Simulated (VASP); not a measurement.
# MgCd5O6 (P4/mmm) in VASP: a series of runs, part 2 of 2

VASP 6.6.1. The steps go on from the part before.

## 3. Single point, PBE

INCAR

```
SYSTEM = MgCd5O6
PREC     = Accurate       ! precision mode
ENCUT    = 600            ! plane-wave cutoff, eV
EDIFF    = 1E-6           ! SCF threshold, eV
ISMEAR   = 0              ! smearing method
SIGMA    = 0.2            ! smearing width, eV
LREAL    = .FALSE.        ! projectors in reciprocal space
LASPH    = .TRUE.         ! aspherical terms in the spheres
NELM     = 120            ! most SCF steps
ALGO     = Normal         ! electronic algorithm
ISIF     = 2              ! what is computed and relaxed
LWAVE    = .FALSE.        ! write WAVECAR
LCHARG   = .FALSE.        ! write CHGCAR
GGA      = PE             ! functional
NBANDS   = 85             ! bands
GGA_COMPAT= .FALSE.
```

KPOINTS

```
Automatic mesh
0
G
  6 6 2
  0 0 0
```

POSCAR

```
MgCd5O6
1.0
    3.3287903000      0.0000000000      0.0000000000
    0.0000000000      3.3287903000      0.0000000000
    0.0000000000      0.0000000000     14.1065272000
Mg Cd O
1 5 6
Direct
    0.5000000000      0.5000000000      0.5000000000
    0.0000000000      0.0000000000      0.6603360000
    0.5000000000      0.5000000000      0.8276890000
    0.0000000000      0.0000000000      0.0000000000
    0.5000000000      0.5000000000      0.1723110000
    0.0000000000      0.0000000000      0.3396640000
    0.0000000000      0.0000000000      0.8292420000
    0.5000000000      0.5000000000      0.0000000000
    0.0000000000      0.0000000000      0.1707580000
    0.5000000000      0.5000000000      0.3474780000
    0.0000000000      0.0000000000      0.5000000000
    0.5000000000      0.5000000000      0.6525220000
```

Potentials or basis: VASP PAW PBE potentials, release 64 (Mg_sv, Cd_sv_GW, O).

Started as:

```
cat potpaw_PBE.64/Mg_sv/POTCAR potpaw_PBE.64/Cd_sv_GW/POTCAR potpaw_PBE.64/O/POTCAR > POTCAR
mpirun -np 1 vasp_std > vasp.out
```

OUTCAR:

```text
SYSTEM = MgCd5O6
   PREC = Accurate
   ENCUT = 600
   EDIFF = 1E-6
   ISMEAR = 0
   LREAL = .FALSE.
   LASPH = .TRUE.
   NELM = 120
   ISIF = 2
   GGA = PE

 ion  position               nearest neighbor table
   1  0.500  0.500  0.500-
   2  0.000  0.000  0.660-  11 2.26
   3  0.500  0.500  0.828-
   4  0.000  0.000  0.000-
   5  0.500  0.500  0.172-
   6  0.000  0.000  0.340-  11 2.26
   7  0.000  0.000  0.829-
   8  0.500  0.500  0.000-
   9  0.000  0.000  0.171-
  10  0.500  0.500  0.347-
  11  0.000  0.000  0.500-   2 2.26   6 2.26
  12  0.500  0.500  0.653-

  LATTYP: Found a simple tetragonal cell.
 ALAT       =     3.3287903000
 C/A-ratio  =     4.2377338098

  Lattice vectors:

 A1 = (   3.3287903000,   0.0000000000,   0.0000000000)
 A2 = (   0.0000000000,   3.3287903000,   0.0000000000)
 A3 = (   0.0000000000,   0.0000000000,  14.1065272000)
[... 197 lines left out ...]

 k-point     1 :       0.0000    0.0000    0.0000
  band No.  band energies     occupation
      1     -96.3062      2.00000
      2     -96.3062      2.00000
      3     -96.1925      2.00000
      4     -95.9260      2.00000
      5     -95.9260      2.00000
      6     -69.4327      2.00000
[... 1749 lines left out ...]
     84      13.1204      0.00000
     85      13.1216      0.00000

------------------------ aborting loop because EDIFF is reached ----------------------------------------

  FORCE on cell =-STRESS in cart. coord.  units (eV):
  Direction    XX          YY          ZZ          XY          YZ          ZX
  --------------------------------------------------------------------------------------
  -------------------------------------------------------------------------------------
  Total       -0.6396619     -0.6396619     -0.7135323      0.0000000      0.0000000     -0.0000000
  in kB       -6.5564401     -6.5564401     -7.3136002      0.0000000      0.0000000     -0.0000000
  external PRESSURE =      -6.8088268 kB  Pullay stress =       0.0000000 kB

 VOLUME and BASIS-vectors are now :
 -----------------------------------------------------------------------------
  energy-cutoff  :      600.00
  volume of cell :      156.31
      direct lattice vectors                 reciprocal lattice vectors
     3.328790300  0.000000000  0.000000000     0.300409431  0.000000000  0.000000000
     0.000000000  3.328790300  0.000000000     0.000000000  0.300409431  0.000000000
     0.000000000  0.000000000 14.106527200     0.000000000  0.000000000  0.070889170

 POSITION                                       TOTAL-FORCE (eV/Angst)
 -----------------------------------------------------------------------------------
      1.66440      1.66440      7.05326         0.000000     -0.000000      0.000000
      0.00000      0.00000      9.31505         0.000000     -0.000000      0.022123
      1.66440      1.66440     11.67582        -0.000000     -0.000000      0.014796
      0.00000      0.00000      0.00000         0.000000     -0.000000      0.000000
      1.66440      1.66440      2.43071         0.000000      0.000000     -0.014796
      0.00000      0.00000      4.79148        -0.000000     -0.000000     -0.022123
      0.00000      0.00000     11.69772         0.000000     -0.000000     -0.016664
      1.66440      1.66440      0.00000         0.000000     -0.000000      0.000000
      0.00000      0.00000      2.40880         0.000000     -0.000000      0.016664
      1.66440      1.66440      4.90171        -0.000000      0.000000     -0.002878
      0.00000      0.00000      7.05326         0.000000     -0.000000      0.000000
      1.66440      1.66440      9.20482         0.000000      0.000000      0.002878
 -----------------------------------------------------------------------------------
    total drift:                                0.000000      0.000000      0.000000

  FREE ENERGIE OF THE ION-ELECTRON SYSTEM (eV)
  ---------------------------------------------------
  free  energy   TOTEN  =       -50.5170828761 eV

  energy  without entropy=      -50.5079997272  energy(sigma->0) =      -50.51254130
```

stdout:

```text
POSCAR found type information on POSCAR MgCdO
 POSCAR found :  3 types and      12 ions
 scaLAPACK will be used
 LDA part: xc-table for (Slater+PW92), standard interpolation
 POSCAR, INCAR and KPOINTS ok, starting setup
 FFT: planning ... GRIDC
 FFT: planning ... GRID_SOFT
 FFT: planning ... GRID
 WAVECAR not read
 entering main loop
```

Run time: 7 min. Hardware: 1 thread of Intel Xeon Platinum 8488C (Sapphire Rapids), shared host; peak memory 0.47 GiB.

What came out:

```yaml
Free_energy: -50.5171 eV
Pressure: -0.7 GPa
Largest_force: 0.022 eV/Å
Band_gap_on_the_k_mesh: zero (bands 73 and 74 overlap by 0.36 eV)
```

Forces on the atoms (eV/Å):
```
Mg   0.000  0.000  0.000
Cd   0.000  0.000  0.022
Cd   0.000  0.000  0.015
Cd   0.000  0.000  0.000
Cd   0.000  0.000 -0.015
Cd   0.000  0.000 -0.022
O    0.000  0.000 -0.017
O    0.000  0.000  0.000
O    0.000  0.000  0.017
O    0.000  0.000 -0.003
O    0.000  0.000  0.000
O    0.000  0.000  0.003
```

Stress tensor (GPa, compression positive):
```
-0.66  0.00  0.00
 0.00 -0.66  0.00
 0.00  0.00 -0.73
```

Levels at points of the mesh, in eV from the Fermi level:
```csv
k point,band 70,band 71,band 72,band 73,band 74,band 75,band 76,band 77
"(0.00, 0.00, 0.00)",-1.80,-1.56,-1.12,-1.12,-0.51,1.75,2.11,3.29
"(0.50, 0.00, 0.00)",-0.41,-0.41,-0.27,-0.27,4.03,4.29,4.35,4.51
"(0.50, 0.50, 0.00)",-2.23,-2.11,-2.11,-1.95,3.50,3.60,4.46,4.93
"(0.00, 0.00, 0.50)",-1.76,-1.76,-1.12,-1.12,0.20,0.72,3.02,3.14
"(0.50, 0.00, 0.50)",-0.41,-0.27,-0.26,-0.15,3.97,4.16,4.41,4.68
"(0.50, 0.50, 0.50)",-2.29,-2.11,-2.11,-1.95,3.57,3.88,4.21,4.35
```

Caveat: the cutoff is under 1.25 times the usual one of these potentials, so pressure, stress and relaxed cells hold a basis-set (Pulay) error; semilocal functionals underestimate gaps, so a narrow gap can read as zero.

## 4. Single point, PBE

INCAR

```
SYSTEM = MgCd5O6
PREC = Accurate
ENCUT = 750
EDIFF = 1E-6
ISMEAR = 0
SIGMA = 0.1
LREAL = .FALSE.
LASPH = .TRUE.
NELM = 120
ALGO = Normal
ISIF = 2
LWAVE = .FALSE.
LCHARG = .TRUE.
GGA = PE
LELF = .TRUE.
LVHAR = .TRUE.
NBANDS = 85
GGA_COMPAT = .FALSE.
```

KPOINTS is that of step 3.

POSCAR is that of step 3.

Started as:

```
cat potpaw_PBE.64/Mg_sv/POTCAR potpaw_PBE.64/Cd_sv_GW/POTCAR potpaw_PBE.64/O/POTCAR > POTCAR
mpirun -np 1 vasp_std > vasp.out
```

Run time: 8.9 min. Hardware: 1 thread of Intel Xeon 6975P-C (Granite Rapids), shared host; peak memory 0.57 GiB.

It converged, with:

```
Free energy            : -50.5196 eV
Pressure               : -0.3 GPa
Largest force          : 0.018 eV/Å
Band gap on the k mesh : zero (bands 73 and 74 overlap by 0.36 eV)
```

Forces in eV/Å, atoms in the order of the input:
```
Mg   0.000  0.000  0.000
Cd   0.000  0.000  0.018
Cd   0.000  0.000  0.010
Cd   0.000  0.000  0.000
Cd   0.000  0.000 -0.010
Cd   0.000  0.000 -0.018
O    0.000  0.000 -0.012
O    0.000  0.000  0.000
O    0.000  0.000  0.012
O    0.000  0.000 -0.003
O    0.000  0.000  0.000
O    0.000  0.000  0.003
```

Stress tensor (GPa, compression positive):
```
-0.23  0.00  0.00
 0.00 -0.23  0.00
 0.00  0.00 -0.35
```

Levels at points of the mesh, in eV from the Fermi level:
```tsv
k point	band 69	band 70	band 71	band 72	band 73	band 74	band 75	band 76	band 77	band 78
(0.00, 0.00, 0.00)	-1.70	-1.70	-1.46	-1.02	-1.02	-0.41	1.85	2.21	3.39	4.07
(0.50, 0.00, 0.00)	-0.41	-0.31	-0.31	-0.16	-0.16	4.14	4.39	4.45	4.62	5.00
(0.50, 0.50, 0.00)	-2.23	-2.13	-2.00	-2.00	-1.85	3.61	3.70	4.56	5.04	5.37
(0.00, 0.00, 0.50)	-1.82	-1.66	-1.66	-1.02	-1.02	0.31	0.83	3.13	3.24	3.82
(0.50, 0.00, 0.50)	-0.40	-0.31	-0.16	-0.16	-0.04	4.07	4.26	4.51	4.78	4.97
(0.50, 0.50, 0.50)	-2.21	-2.18	-2.00	-2.00	-1.84	3.67	3.98	4.32	4.45	5.90
```

Caveat: semilocal functionals underestimate gaps, so a narrow gap can read as zero.

## 5. Overview

| cutoff (eV) | smearing | mended | gap on the mesh (eV) | pressure (GPa) | largest force (eV/Å) |
| --- | --- | --- | --- | --- | --- |
| 600 | gaussian 0.1 eV | - | none | -0.7 | 0.02 |
| 600 | gaussian 0.2 eV | - | none | -0.7 | 0.02 |
| 750 | gaussian 0.1 eV | yes | none | -0.3 | 0.02 |

Alike in all rows: task single point; level PBE; potentials or basis VASP PAW PBE potentials, release 64 (Mg_sv, Cd_sv_GW, O); no spin polarisation; cell as given; k mesh 6 × 6 × 2.

Caveats: semilocal functionals underestimate gaps, so a narrow gap can read as zero; the cutoff is under 1.25 times the usual one of these potentials, so pressure, stress and relaxed cells hold a basis-set (Pulay) error (at least some runs).

Absolute energies hang on the potentials; compare differences alone.

Follow-up:

There is a fault in the input of one of the VASP runs behind these results (MgCd5O6, PBE, 6×6×2 mesh, Mg_sv Cd_sv_GW). ENCUT = 600 eV leaves little margin over the default cutoff (ENMAX) of the Mg_sv potential. An incomplete basis shows most in the stress, where it acts as a false pressure (Pulay stress), and so also in a relaxed cell. The usual choice for stresses is about 1.3 times the largest ENMAX.

The run was repeated with this line in the INCAR, all else as before:

```
ENCUT = 650
```

|  | first run | second run |
| --- | --- | --- |
| pressure (GPa) | -0.68 | -0.30 |
| largest force on an atom (eV/Å) | 0.022 | 0.021 |

With the change the pressure rises by 0.38 GPa. As far as this setting goes, the second run's values are the better ones. The other settings and the input cell are as before, and weren't tested.

Both runs used VASP 6.6.1, the later one in a build with local bug fixes that don't change this comparison. The second took 8.2 min on one core of an Intel Xeon 6975P-C, on a shared host.
